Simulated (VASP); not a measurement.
# Be4TeSe3 (P1) in VASP: relaxation of cell and atoms with PBE

Aim: the relaxation of cell and atoms of Be4TeSe3 with PBE.

All numbers are computed with VASP 6.6.1; they aren't measurements. Logs are shortened: lines on timing, memory, paths and dates and some standing lists are left out, and cuts for length are marked.

### 1 Starting point

The typed cell holds 8 atoms: a = 6.424 Å, b = 6.293 Å, c = 6.333 Å, α = 130.16°, β = 131.64°, γ = 71.74°.

The cell was built by a generator and needn't be a form met in nature.

### 2 Relaxation of cell and atoms, PBE

Contents of INCAR:

```
SYSTEM = Be4TeSe3
PREC = Normal ; ENCUT = 520
EDIFF = 1E-5 ; ISMEAR = 0
SIGMA = 0.05 ; LREAL = Auto
LASPH = .TRUE. ; NELM = 80
ALGO = Fast ; ISIF = 3
LWAVE = .FALSE. ; LCHARG = .FALSE.
GGA = PE ; IBRION = 2
NSW = 110 ; EDIFFG = -0.03
ISYM = 0 ; KPAR = 2
```

Contents of KPOINTS:

```
Automatic mesh
0
G
  5 5 5
  0 0 0
```

Contents of POSCAR:

```
Be4TeSe3
1.0
   -2.6796490000      2.6686636100      5.1923441500
    2.6360736700     -2.5529308100      5.1125868600
    2.6836161300      2.5568979400     -5.1344027600
Be Te Se
4 1 3
Direct
    0.3486777900      0.8738450000      0.9890574000
    0.8657068100      0.3449289000      0.9804720600
    0.6443829800      0.6261668800      0.5241387400
    0.1132086900      0.1198414900      0.4632723900
    0.4708666500      0.4701212600      0.9768519300
    0.7607306700      0.2893637800      0.5355728500
    0.2581212300      0.7781847600      0.5289871100
    0.9708697700      0.9729751600      0.9598267300
```

Potentials or basis: VASP PAW PBE potentials, release 64 (Be, Te, Se).

Command:

```
> cat potpaw_PBE.64/Be/POTCAR potpaw_PBE.64/Te/POTCAR potpaw_PBE.64/Se/POTCAR > POTCAR
> mpirun -np 2 vasp_std > vasp.out
```

OUTCAR:

```text
SYSTEM = Be4TeSe3
   PREC = Normal
   ENCUT = 520
   EDIFF = 1E-5
   ISMEAR = 0
   LREAL = Auto
   LASPH = .TRUE.
   NELM = 80
   ISIF = 3
   GGA = PE
   IBRION = 2
   NSW = 110
   EDIFFG = -0.03
   ISYM = 0

 ion  position               nearest neighbor table
   1  0.349  0.874  0.989-   7 2.21   8 2.22   5 2.38   6 2.51
   2  0.866  0.345  0.980-   8 2.16   6 2.21   5 2.40   7 2.51
   3  0.644  0.626  0.524-   8 2.05   6 2.05   5 2.32   7 2.38
   4  0.113  0.120  0.463-   8 2.17   5 2.17   7 2.25   6 2.39
   5  0.471  0.470  0.977-   4 2.17   3 2.32   1 2.38   2 2.40
   6  0.761  0.289  0.536-   3 2.05   2 2.21   4 2.39   1 2.51
   7  0.258  0.778  0.529-   1 2.21   4 2.25   3 2.38   2 2.51
   8  0.971  0.973  0.960-   3 2.05   2 2.16   4 2.17   1 2.22

IMPORTANT INFORMATION: All symmetrisations will be switched off!
NOSYMM: (Re-)initialisation of all symmetry stuff for point group C_1.

----------------------------------------------------------------------------------------

                                     Primitive cell

  volume of cell :     143.2097

  direct lattice vectors                    reciprocal lattice vectors
    -2.679649000  2.668663610  5.192344150     0.000247275  0.190314497  0.094904580
     2.636073670 -2.552930810  5.112586860     0.188383087 -0.001227998  0.097851308
     2.683616130  2.556897940 -5.134402760     0.187832719  0.191239402 -0.001353507

  length of vectors
     6.423606619  6.293241177  6.332583542     0.212665343  0.212284182  0.268058709

  position of ions in fractional coordinates (direct lattice)
     0.348677790  0.873845000  0.989057400
     0.865706810  0.344928900  0.980472060
     0.644382980  0.626166880  0.524138740
     0.113208690  0.119841490  0.463272390
     0.470866650  0.470121260  0.976851930
     0.760730670  0.289363780  0.535572850
     0.258121230  0.778184760  0.528987110
     0.970869770  0.972975160  0.959826730

  ion indices of the primitive-cell ions
   primitive index   ion index
                 1           1
                 2           2
                 3           3
                 4           4
                 5           5
                 6           6
                 7           7
                 8           8

----------------------------------------------------------------------------------------

 KPOINTS: Automatic mesh

Automatic generation of k-mesh.
 Grid dimensions read from file:
 generate k-points for:    5    5    5

 Generating k-lattice:

  Cartesian coordinates                     Fractional coordinates (reciprocal lattice)
     0.000049455  0.038062899  0.018980916     0.200000000 -0.000000000  0.000000000
     0.037676617 -0.000245600  0.019570262     0.000000000  0.200000000  0.000000000
     0.037566544  0.038247880 -0.000270701     0.000000000 -0.000000000  0.200000000

  Length of vectors
     0.042533069  0.042456836  0.053611742

  Shift w.r.t. Gamma in fractional coordinates (k-lattice)
     0.000000000  0.000000000  0.000000000

 Subroutine IBZKPT returns following result:
 ===========================================

 Found     63 irreducible k-points:

 Following reciprocal coordinates:
            Coordinates               Weight
  0.000000  0.000000  0.000000      1.000000
  0.200000  0.000000  0.000000      2.000000
  0.400000  0.000000  0.000000      2.000000
 -0.000000  0.200000 -0.000000      2.000000
  0.200000  0.200000 -0.000000      2.000000
  0.400000  0.200000 -0.000000      2.000000
[... 16 lines left out ...]
 -0.200000  0.200000  0.200000      2.000000
 -0.000000  0.400000  0.200000      2.000000
 [... further k-points ...]
   k-points           NKPTS =     63   k-points in BZ     NKDIM =     63   number of bands    NBANDS=     21
   number of dos      NEDOS =    301   number of ions     NIONS =      8
   total plane-waves  NPLWV =  46656
   dimension x,y,z NGX =    36 NGY =   36 NGZ =   36
   dimension x,y,z NGXF=    72 NGYF=   72 NGZF=   72
   ions per type =               4   1   3
   NGX,Y,Z   is equivalent  to a cutoff of   9.32,  9.51,  9.45 a.u.
   NGXF,Y,Z  is equivalent  to a cutoff of  18.63, 19.02, 18.90 a.u.
 SYSTEM =  Be4TeSe3
   PREC   = normal    normal or accurate (medium, high low for compatibility)
   ISTART =      0    job   : 0-new  1-cont  2-samecut
   ICHARG =      2    charge: 1-file 2-atom 10-const
   ISPIN  =      1    spin polarized calculation?
   LNONCOLLINEAR =      F non collinear calculations
   LSORBIT =      F    spin-orbit coupling
   LASPH  =      T    aspherical Exc in radial PAW
   ENCUT  =  520.0 eV  38.22 Ry    6.18 a.u.  11.94 11.70 11.77*2*pi/ulx,y,z
   NELM   =     80;   NELMIN=  2; NELMDL= -5     # of ELM steps
   EDIFF  = 0.1E-04   stopping-criterion for ELM
   LREAL  =      T    real-space projection
   EDIFFG = -.3E-01   stopping-criterion for IOM
   NSW    =    110    number of steps for IOM
   IBRION =      2    ionic relax: 0-MD 1-quasi-New 2-CG
   NFREE  =      1    steps in history (QN), initial steepest desc. (CG)
   ISIF   =      3    stress and relaxation
   ISYM   =      0    0-nonsym 1-usesym 2-fastsym
   POTIM  = 0.5000    time-step for ionic-motion
   TEBEG  =    0.0;   TEEND  =   0.0 temperature during run
   PSTRESS=    0.0 pullay stress
   NELECT =      32.0000    total number of electrons
   NUPDOWN=      -1.0000    fix difference up-down
   EMIN   =  10.00;   EMAX   =-10.00  energy-range for DOS
   EFERMI =   0.00;   METHOD = LEGACY
   ISMEAR =     0;   SIGMA  =   0.05  broadening in eV -4-tet -1-fermi 0-gaus
   EFERMI_NEDOS =   21; number of points for ismear=-14 and -15
   IALGO  =     68    algorithm
   IMIX   =      4    mixing-type and parameters
     AMIX     =   0.40;   BMIX     =  1.00
     AMIX_MAG =   1.60;   BMIX_MAG =  1.00
  volume/ion in A,a.u.               =      17.90       120.80
  Fermi-wavevector in a.u.,A,eV,Ry     =   0.993423  1.877296 13.427430  0.986888
  Thomas-Fermi vector in A             =   2.125303
   LORBIT       =      0    0 simple, 1 ext, 2 COOP (PROOUT), +10 PAW based schemes
   GGA     = PE    functional components
   LHFCALC =     F    Hartree Fock is set to
   AEXX    =    0.0000 exact exchange contribution
   IVDW    =     0    specifies the selected vdW correction
   LEPSILON=     F    determine dielectric tensor
   LRPA    =     F    only Hartree local field effects (RPA)
 conjugate gradient relaxation of ions
 non-spin polarized calculation
 RMM-DIIS sequential band-by-band and
 Gauss-broadening in eV      SIGMA  =   0.05
  energy-cutoff  :      520.00
  volume of cell :      143.21
 maximum number of plane-waves:      3875
   NGX = 23   NGY = 23   NGZ = 23

--------------------------------------- Ionic step        1  -------------------------------------------

 number of electron      32.0000000 magnetization

 Free energy of the ion-electron system (eV)
  ---------------------------------------------------
  ext. energy  EPLUGINS =         0.00000000
  ---------------------------------------------------
  free energy    TOTEN  =       -32.82379059 eV

  energy without entropy =      -32.82379059  energy(sigma->0) =      -32.82379059

------------------------ aborting loop because EDIFF is reached ----------------------------------------

  FORCE on cell =-STRESS in cart. coord.  units (eV):
  Direction    XX          YY          ZZ          XY          YZ          ZX
  --------------------------------------------------------------------------------------
  -------------------------------------------------------------------------------------
  Total        4.3257894      5.5587761      5.4961415      1.2597284     -0.9813946      2.7541253
  in kB       48.3953330     62.1895322     61.4887989     14.0933761    -10.9794802     30.8121352
  external PRESSURE =      57.3578880 kB  Pullay stress =       0.0000000 kB
[... 107 lines left out ...]
  FREE ENERGIE OF THE ION-ELECTRON SYSTEM (eV)
  ---------------------------------------------------
  free  energy   TOTEN  =       -33.6948704820 eV

  energy  without entropy=      -33.6948704820  energy(sigma->0) =      -33.69487048

 E-fermi :   3.9105     XC(G=0):  -9.1794

 val. band max:        3.6428129659   @ k =   0.0000   0.0000   0.0000
 cond. band min:       5.9028946011   @ k =   0.0000   0.0000   0.0000
 fundamental gap:      2.2600816352
 Fermi energy:         3.9104697356

 k-point     1 :       0.0000    0.0000    0.0000
  band No.  band energies     occupation
      1      -9.8672      2.00000
      2      -8.6232      2.00000
      3      -8.4563      2.00000
      4      -6.6180      2.00000
      5      -1.3654      2.00000
      6      -0.8363      2.00000
[... 550 lines left out ...]
      5      -1.3665      2.00000
      6      -1.2513      2.00000
[... 13 lines left out ...]
     20       8.2192      0.00000
     21       8.9594      0.00000

 [... further k-points ...]

[... ionic steps 4 to 13 ...]

--------------------------------------- Ionic step       14  -------------------------------------------

 number of electron      31.9999995 magnetization

------------------------ aborting loop because EDIFF is reached ----------------------------------------

  FORCE on cell =-STRESS in cart. coord.  units (eV):
  Direction    XX          YY          ZZ          XY          YZ          ZX
  --------------------------------------------------------------------------------------
  -------------------------------------------------------------------------------------
  Total       -0.0404843     -0.0673542     -0.0762225      0.0112848      0.0250656      0.0227300
  in kB       -0.4339153     -0.7219096     -0.8169606      0.1209517      0.2686557      0.2436222
  external PRESSURE =      -0.6575952 kB  Pullay stress =       0.0000000 kB
[... 69 lines left out ...]
  energy  without entropy=      -34.0094759648  energy(sigma->0) =      -34.00947596

--------------------------------------- Ionic step       16  -------------------------------------------

 number of electron      31.9999995 magnetization

 Free energy of the ion-electron system (eV)
  ---------------------------------------------------
  ext. energy  EPLUGINS =         0.00000000
  ---------------------------------------------------
  free energy    TOTEN  =       -34.00961049 eV

  energy without entropy =      -34.00961049  energy(sigma->0) =      -34.00961049

 E-fermi :   4.0102     XC(G=0):  -9.2566

 val. band max:        3.7467995376   @ k =   0.0000   0.0000   0.0000
 cond. band min:       6.0718798559   @ k =   0.0000   0.0000   0.0000
 fundamental gap:      2.3250803183
 Fermi energy:         4.0101713943

 k-point     1 :       0.0000    0.0000    0.0000
  band No.  band energies     occupation
      1      -9.8004      2.00000
      2      -8.4692      2.00000
      3      -8.4184      2.00000
      4      -6.4163      2.00000
      5      -1.3083      2.00000
      6      -0.7055      2.00000
[... 550 lines left out ...]
      5      -1.2826      2.00000
      6      -1.1491      2.00000
[... 13 lines left out ...]
     20       8.4983      0.00000
     21       9.1122      0.00000

 [... further k-points ...]

------------------------ aborting loop because EDIFF is reached ----------------------------------------

  FORCE on cell =-STRESS in cart. coord.  units (eV):
  Direction    XX          YY          ZZ          XY          YZ          ZX
  --------------------------------------------------------------------------------------
  -------------------------------------------------------------------------------------
  Total        0.0243448      0.0254491      0.0175856      0.0115192     -0.0153480     -0.0113551
  in kB        0.2612384      0.2730877      0.1887063      0.1236099     -0.1646958     -0.1218490
  external PRESSURE =       0.2410108 kB  Pullay stress =       0.0000000 kB
[... 23 lines left out ...]
  FREE ENERGIE OF THE ION-ELECTRON SYSTEM (eV)
  ---------------------------------------------------
  free  energy   TOTEN  =       -34.0096104934 eV

  energy  without entropy=      -34.0096104934  energy(sigma->0) =      -34.00961049

 reached required accuracy - stopping structural energy minimisation
```

It took 6.7 min on 2 MPI ranks of Intel Xeon Platinum 8488C (Sapphire Rapids), shared host; peak memory 0.28 GiB.

What came out:

| Property | Result |
| --- | --- |
| Free energy | -34.0096 eV |
| Relaxed volume | 18.66 Å³/atom |
| Relaxed cell | a = 6.495 Å, b = 6.495 Å, c = 6.493 Å, α = 131.78°, β = 131.75°, γ = 70.61° |
| Space group after relaxing (to 0.05 Å) | I-42m (No. 121) |
| Energy gained by relaxing | 148.2 meV/atom |
| Ionic steps | 16 |
| Pressure after relaxing | 0.0 GPa |
| Largest force after relaxing | 0.015 eV/Å |
| Band gap on the k mesh | 2.33 eV, direct |

Forces in eV/Å, atoms in the order of the input:
```
Be   0.006 -0.004 -0.002
Be   0.010 -0.004 -0.003
Be   0.006  0.013 -0.005
Be   0.006  0.007 -0.002
Te  -0.007 -0.003 -0.006
Se  -0.007 -0.007  0.006
Se  -0.011 -0.008  0.007
Se  -0.003  0.006  0.005
```

Step by step:
```
step  energy change (eV)  largest force (eV/Å)  pressure (GPa)  volume (Å³)
   1              0.0000                2.5022            5.74       143.21
   2             -0.8711                0.7766           -2.47       156.85
   3             -0.8711                0.7932           -2.43       156.66
   4             -1.0975                0.5005           -1.09       152.19
   5             -1.1575                0.2884            0.35       148.65
   6             -1.1576                0.2856            0.27       148.82
   7             -1.1766                0.1416            0.06       149.24
   8             -1.1768                0.1414            0.01       149.30
   9             -1.1817                0.0936           -0.04       149.42
  10             -1.1829                0.0757           -0.08       149.52
  11             -1.1846                0.0496            0.04       149.30
  12             -1.1850                0.0477            0.12       149.12
  13             -1.1857                0.0310           -0.05       149.49
  14             -1.1857                0.0312           -0.07       149.48
  15             -1.1857                0.0322           -0.06       149.47
  16             -1.1858                0.0151            0.02       149.31
```

Final structure:
```xyz
8
Lattice="-2.6534 2.6562 5.3003 2.6530 -2.6539 5.3010 2.6526 2.6529 -5.2998" Properties=species:S:1:pos:R:3 pbc="T T T"
Be    4.0513    1.2295    1.3459
Be    1.2551    4.0267    1.3451
Be    1.3956    1.3677    3.8900
Be    1.2547    1.2265   -1.4109
Te    2.6524    2.6242   -0.0307
Se    0.0010    2.6287    2.6172
Se    2.6545   -0.0265    2.6172
Se    2.6517    2.6258    5.2673
```

Levels at points of the mesh, in eV from the valence-band top:
| k point | band 13 | band 14 | band 15 | band 16 | band 17 | band 18 | band 19 | band 20 |
| --- | --- | --- | --- | --- | --- | --- | --- | --- |
| (0.00, 0.00, 0.00) | -2.63 | -0.02 | 0.00 | 0.00 | 2.33 | 3.70 | 4.04 | 4.60 |

Caveat: spin-orbit coupling is left out, which moves the levels of the heavy elements; an odd mesh through Γ misses points on the zone boundary, where band edges often lie.

Follow-up:

The output of the VASP run above holds a warning:

```
You have a (more or less) 'small supercell' and for smaller cells
it is recommended to use the reciprocal-space projection scheme!
The real-space optimization is not efficient for small cells and it
is also less accurate ...
Therefore, set LREAL=.FALSE. in the INCAR file.
```

LREAL = Auto evaluates the projectors on a real-space grid. That approximation is meant to save time in large cells, and LREAL = .FALSE. avoids its error.

So the calculation was run again with this line in the INCAR, and nothing else changed:

```
LREAL = .FALSE.
```

The warning no longer appears.

|  | first run | second run |
| --- | --- | --- |
| energy per atom, σ → 0 (eV) | -4.2512 | -4.2510 |
| relaxed volume per atom (Å³) | 18.66 | 18.69 |
| relaxed length of the first cell vector (Å) | 6.495 | 6.498 |
| relaxed length of the third cell vector (Å) | 6.493 | 6.498 |
| gap on the k mesh (eV) | 2.33 | 2.33 |

Here the values hardly move, which could only be known by checking.

Both runs used VASP 6.6.1, the later one in a build with local bug fixes. The second took 6.9 min on one core of an Intel Xeon 6975P-C, on a shared host.
